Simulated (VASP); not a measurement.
# MgO (Fm-3m) in VASP: a series of runs

Aim: see how the results for MgO move with the level of theory and the settings. Levels: r2SCAN, LDA. Tasks: single point, relaxation of cell and atoms.

Everything below comes from runs of VASP 6.6.1. Logs are shortened: lines on timing, memory, paths and dates and some standing lists are left out, and cuts for length are marked.

## (1) The cell of the first run

The structure is cubic, space group Fm-3m (No. 225). Conventional cell: a = 4.204 Å, b = 4.204 Å, c = 4.204 Å, α = 90.00°, β = 90.00°, γ = 90.00°. Within 2.8 Å of Mg (site symmetry m-3m) lie 6 O at 2.10 Å. Within 2.8 Å of O (site symmetry m-3m) lie 6 Mg at 2.10 Å.

## (2) Single point, r2SCAN

POSCAR

```
MgO
1.0
    0.0000000000      2.1021674168      2.1021674168
    2.1021674168      0.0000000000      2.1021674168
    2.1021674168      2.1021674168      0.0000000000
Mg O
1 1
Direct
    0.0000000000      0.0000000000      0.0000000000
    0.5000000000      0.5000000000      0.5000000000
```

INCAR.step1

```
SYSTEM = MgO
ALGO = Normal
EDIFF = 1E-5
ENCUT = 660
GGA = PE
GGA_COMPAT = .FALSE.
ISMEAR = -1
LASPH = .TRUE.
LCHARG = .FALSE.
LREAL = .FALSE.
LWAVE = .TRUE.
NBANDS = 15
NELM = 120
PREC = Accurate
SIGMA = 0.02
```

INCAR.step2

```
SYSTEM = MgO
ALGO = Normal
EDIFF = 1E-6
ENCUT = 660
GGA_COMPAT = .FALSE.
ISIF = 2
ISMEAR = -1
ISTART = 1
LASPH = .TRUE.
LCHARG = .FALSE.
LMIXTAU = .TRUE.
LREAL = .FALSE.
LWAVE = .FALSE.
METAGGA = R2SCAN
NBANDS = 15
NELM = 120
PREC = Accurate
SIGMA = 0.02
```

KPOINTS

```
k-points
0
G
  10 10 10
  0 0 0
```

Potentials or basis: VASP PAW PBE potentials, release 64 (Mg_sv, O).

The run is started by

```bash
cat potpaw_PBE.64/Mg_sv/POTCAR potpaw_PBE.64/O/POTCAR > POTCAR
cp INCAR.step1 INCAR
mpirun -np 1 vasp_std > vasp.out
cp INCAR.step2 INCAR
mpirun -np 1 vasp_std > vasp.out
```

OUTCAR:

```text
SYSTEM = MgO
   EDIFF = 1E-6
   ENCUT = 660
   ISIF = 2
   ISMEAR = -1
   ISTART = 1
   LASPH = .TRUE.
   LREAL = .FALSE.
   METAGGA = R2SCAN
   NELM = 120
   PREC = Accurate

 ion  position               nearest neighbor table
   1  0.000  0.000  0.000-   2 2.10   2 2.10   2 2.10   2 2.10   2 2.10   2 2.10
   2  0.500  0.500  0.500-   1 2.10   1 2.10   1 2.10   1 2.10   1 2.10   1 2.10

  LATTYP: Found a face centered cubic cell.
 ALAT       =     4.2043348336

  Lattice vectors:

 A1 = (   0.0000000000,   2.1021674168,   2.1021674168)
 A2 = (   2.1021674168,   0.0000000000,   2.1021674168)
 A3 = (   2.1021674168,   2.1021674168,   0.0000000000)

Analysis of symmetry for initial positions (statically):
=====================================================================
 Subroutine PRICEL returns:
 Original cell was already a primitive cell.

 Routine SETGRP: Setting up the symmetry group for a
 face centered cubic supercell.

 Subroutine GETGRP returns: Found 48 space group operations
 (whereof 48 operations were pure point group operations)
 out of a pool of 48 trial point group operations.

The static configuration has the point symmetry O_h .

Analysis of symmetry for dynamics (positions and initial velocities):
=====================================================================
 Subroutine PRICEL returns:
 Original cell was already a primitive cell.

 Routine SETGRP: Setting up the symmetry group for a
 face centered cubic supercell.

 Subroutine GETGRP returns: Found 48 space group operations
 (whereof 48 operations were pure point group operations)
 out of a pool of 48 trial point group operations.

The dynamic configuration has the point symmetry O_h .

 Subroutine INISYM returns: Found 48 space group operations
 (whereof 48 operations are pure point group operations),
 and found     1 'primitive' translations

----------------------------------------------------------------------------------------

                                     Primitive cell

  volume of cell :      18.5794

  direct lattice vectors                    reciprocal lattice vectors
     0.000000000  2.102167417  2.102167417    -0.237849753  0.237849753  0.237849753
     2.102167417  0.000000000  2.102167417     0.237849753 -0.237849753  0.237849753
     2.102167417  2.102167417  0.000000000     0.237849753  0.237849753 -0.237849753

  length of vectors
     2.972913671  2.972913671  2.972913671     0.411967856  0.411967856  0.411967856

  position of ions in fractional coordinates (direct lattice)
[... 90 lines left out ...]
   NELECT =      16.0000    total number of electrons
   NUPDOWN=      -1.0000    fix difference up-down
   EMIN   =  10.00;   EMAX   =-10.00  energy-range for DOS
   EFERMI =   0.00;   METHOD = LEGACY
   ISMEAR =    -1;   SIGMA  =   0.02  broadening in eV -4-tet -1-fermi 0-gaus
   EFERMI_NEDOS =   21; number of points for ismear=-14 and -15
   IALGO  =     38    algorithm
   IMIX   =      4    mixing-type and parameters
     AMIX     =   0.40;   BMIX     =  1.00
     AMIX_MAG =   1.60;   BMIX_MAG =  1.00
  volume/ion in A,a.u.               =       9.29        62.69
  Fermi-wavevector in a.u.,A,eV,Ry     =   1.557534  2.943312 33.006537  2.425912
  Thomas-Fermi vector in A             =   2.661170
   LORBIT       =      0    0 simple, 1 ext, 2 COOP (PROOUT), +10 PAW based schemes
   METAGGA = R2SCAN    functional components
   LHFCALC =     F    Hartree Fock is set to
   AEXX    =    0.0000 exact exchange contribution
   IVDW    =     0    specifies the selected vdW correction
   LEPSILON=     F    determine dielectric tensor
   LRPA    =     F    only Hartree local field effects (RPA)
 non-spin polarized calculation
  energy-cutoff  :      660.00
  volume of cell :       18.58
 maximum number of plane-waves:       728
 NGX is ok and might be reduce to    28
   NGX = 13   NGY = 13   NGZ = 13

 number of electron      15.9999994 magnetization

 Free energy of the ion-electron system (eV)
  ---------------------------------------------------
  ext. energy  EPLUGINS =         0.00000000
  ---------------------------------------------------
  free energy    TOTEN  =       -16.17318885 eV

  energy without entropy =      -16.17318885  energy(sigma->0) =      -16.17318885

 E-fermi :   3.1700     XC(G=0): -12.0706

 val. band max:        2.5484449218   @ k =   0.0000   0.0000   0.0000
 cond. band min:       8.2605304010   @ k =   0.0000   0.0000   0.0000
 fundamental gap:      5.7120854792
 Fermi energy:         3.1700006916

 k-point     1 :       0.0000    0.0000    0.0000
  band No.  band energies     occupation
      1     -72.4024      2.00000
      2     -37.4948      2.00000
      3     -37.4948      2.00000
      4     -37.4948      2.00000
      5     -15.6668      2.00000
      6       2.5484      2.00000
      7       2.5484      2.00000
      8       2.5484      2.00000
      9       8.2605      0.00000
     10      19.4409      0.00000
     11      19.4409      0.00000
     12      19.4409      0.00000
     13      23.5651      0.00000
     14      25.3986      0.00000
[... 401 lines left out ...]
      2     -37.5548      2.00000
      3     -37.5188      2.00000
      4     -37.5164      2.00000
      5     -14.4479      2.00000
      6      -1.0293      2.00000
      7       1.2296      2.00000
      8       1.4433      2.00000
      9      13.2331      0.00000
     10      13.7369      0.00000
     11      17.4630      0.00000
     12      22.1702      0.00000
     13      22.3895      0.00000
     14      28.9617      0.00000
     15      31.2217      0.00000

 [... further k-points ...]

------------------------ aborting loop because EDIFF is reached ----------------------------------------

  FORCE on cell =-STRESS in cart. coord.  units (eV):
  Direction    XX          YY          ZZ          XY          YZ          ZX
  --------------------------------------------------------------------------------------
  -------------------------------------------------------------------------------------
  Total       -0.0197761     -0.0197761     -0.0197761      0.0000000      0.0000000     -0.0000000
  in kB       -1.7053722     -1.7053722     -1.7053722      0.0000000      0.0000000     -0.0000000
  external PRESSURE =      -1.7053722 kB  Pullay stress =       0.0000000 kB

 VOLUME and BASIS-vectors are now :
 -----------------------------------------------------------------------------
  energy-cutoff  :      660.00
  volume of cell :       18.58
      direct lattice vectors                 reciprocal lattice vectors
     0.000000000  2.102167417  2.102167417    -0.237849753  0.237849753  0.237849753
     2.102167417  0.000000000  2.102167417     0.237849753 -0.237849753  0.237849753
     2.102167417  2.102167417  0.000000000     0.237849753  0.237849753 -0.237849753

 POSITION                                       TOTAL-FORCE (eV/Angst)
 -----------------------------------------------------------------------------------
      0.00000      0.00000      0.00000         0.000000     -0.000000      0.000000
      2.10217      2.10217      2.10217        -0.000000      0.000000     -0.000000
 -----------------------------------------------------------------------------------
    total drift:                                0.000000      0.000000      0.000000

  FREE ENERGIE OF THE ION-ELECTRON SYSTEM (eV)
  ---------------------------------------------------
  free  energy   TOTEN  =       -16.1731888550 eV

  energy  without entropy=      -16.1731888550  energy(sigma->0) =      -16.17318885
```

OUTCAR.step1:

```text
SYSTEM = MgO
   EDIFF = 1E-5
   ENCUT = 660
   GGA = PE
   ISMEAR = -1
   LASPH = .TRUE.
   LREAL = .FALSE.
[... 652 lines left out ...]
      0.00000      0.00000      0.00000         0.000000      0.000000      0.000000
      2.10217      2.10217      2.10217        -0.000000     -0.000000     -0.000000
 -----------------------------------------------------------------------------------
    total drift:                                0.000000      0.000000      0.000000

  FREE ENERGIE OF THE ION-ELECTRON SYSTEM (eV)
  ---------------------------------------------------
  free  energy   TOTEN  =       -11.8824532801 eV

  energy  without entropy=      -11.8824532801  energy(sigma->0) =      -11.88245328
```

Run time: 62 s. Hardware: 1 thread of Intel Xeon Platinum 8488C (Sapphire Rapids), shared host; peak memory 0.17 GiB.

What came out:

```
Free energy            : -16.1732 eV
Pressure               : -0.2 GPa
Band gap on the k mesh : 5.71 eV, direct
```

Levels at points of the mesh, in eV from the valence-band top:
| k point | band 5 | band 6 | band 7 | band 8 | band 9 | band 10 | band 11 | band 12 |
| --- | --- | --- | --- | --- | --- | --- | --- | --- |
| (0.00, 0.00, 0.00) | -18.22 | 0.00 | 0.00 | 0.00 | 5.71 | 16.89 | 16.89 | 16.89 |
| (0.50, 0.00, 0.00) | -16.93 | -4.62 | -0.68 | -0.68 | 8.87 | 13.92 | 17.56 | 17.56 |
| (0.50, 0.50, 0.00) | -16.72 | -4.10 | -1.37 | -1.37 | 10.05 | 11.24 | 14.38 | 20.55 |

Caveat: the PAW data sets were made with another functional, which shifts forces and pressure a little.

## (3) Single point, LDA

INCAR

```
SYSTEM = MgO
PREC = Accurate
ENCUT = 600
EDIFF = 1E-6
ISMEAR = 0
SIGMA = 0.01
LREAL = .False.
LASPH = .True.
NELM = 120
ALGO = Normal
ISIF = 2
LWAVE = .False.
LCHARG = .False.
NBANDS = 15
GGA_COMPAT = .False.
```

KPOINTS

```
regular mesh
0
Gamma
  10 10 10
  0 0 0
```

POSCAR is that of step 2.

Potentials or basis: VASP PAW LDA potentials, release 64 (Mg_sv, O).

The run is started by

```bash
cat potpaw_LDA.64/Mg_sv/POTCAR potpaw_LDA.64/O/POTCAR > POTCAR
mpirun -np 1 vasp_std > vasp.out
```

It used 22 s of CPU time on 1 thread of AMD EPYC 7R13 Processor (Zen 3), on a shared host.

The run converged. Its results:

```
Free energy            : -13.2407 eV
Pressure               : -4.9 GPa
Band gap on the k mesh : 4.73 eV, direct
```

Levels at points of the mesh, in eV from the valence-band top:
| k point | band 4 | band 5 | band 6 | band 7 | band 8 | band 9 | band 10 | band 11 | band 12 | band 13 |
| --- | --- | --- | --- | --- | --- | --- | --- | --- | --- | --- |
| (0.00, 0.00, 0.00) | -38.78 | -17.02 | 0.00 | 0.00 | 0.00 | 4.73 | 15.55 | 15.55 | 15.55 | 19.59 |
| (0.50, 0.00, 0.00) | -38.79 | -15.62 | -4.71 | -0.68 | -0.68 | 7.77 | 12.48 | 16.06 | 16.06 | 20.73 |
| (0.50, 0.50, 0.00) | -38.82 | -15.39 | -4.15 | -1.37 | -1.37 | 8.90 | 9.82 | 12.95 | 18.72 | 18.72 |

Caveat: the cutoff is under 1.25 times the usual one of these potentials, so pressure, stress and relaxed cells hold a basis-set (Pulay) error.

(Part 1 of 2 ends here.)

Refining the calculation:

A setting needs another look in one of the VASP runs behind these results (MgO, LDA, 10×10×10 mesh, Mg_sv). ENCUT = 600 eV leaves little margin over the default cutoff (ENMAX) of the Mg_sv potential. An incomplete basis shows most in the stress, where it acts as a false pressure (Pulay stress), and so also in a relaxed cell. The usual choice for stresses is about 1.3 times the largest ENMAX.

So the calculation was run again with this line in the INCAR, all else as before:

```
ENCUT = 650
```

|  | first run | second run |
| --- | --- | --- |
| pressure (GPa) | -4.94 | -5.32 |
| gap on the k mesh (eV) | 4.73 | 4.73 |

With the change the pressure falls by 0.38 GPa. As far as this setting goes, the second run's values are the better ones. The other settings and the input cell are as before, and weren't tested.

Both runs used VASP 6.6.1, the later one in a build with local bug fixes that don't change this comparison. The second took 7.7 s on one core of an Intel Xeon 6975P-C, on a shared host.
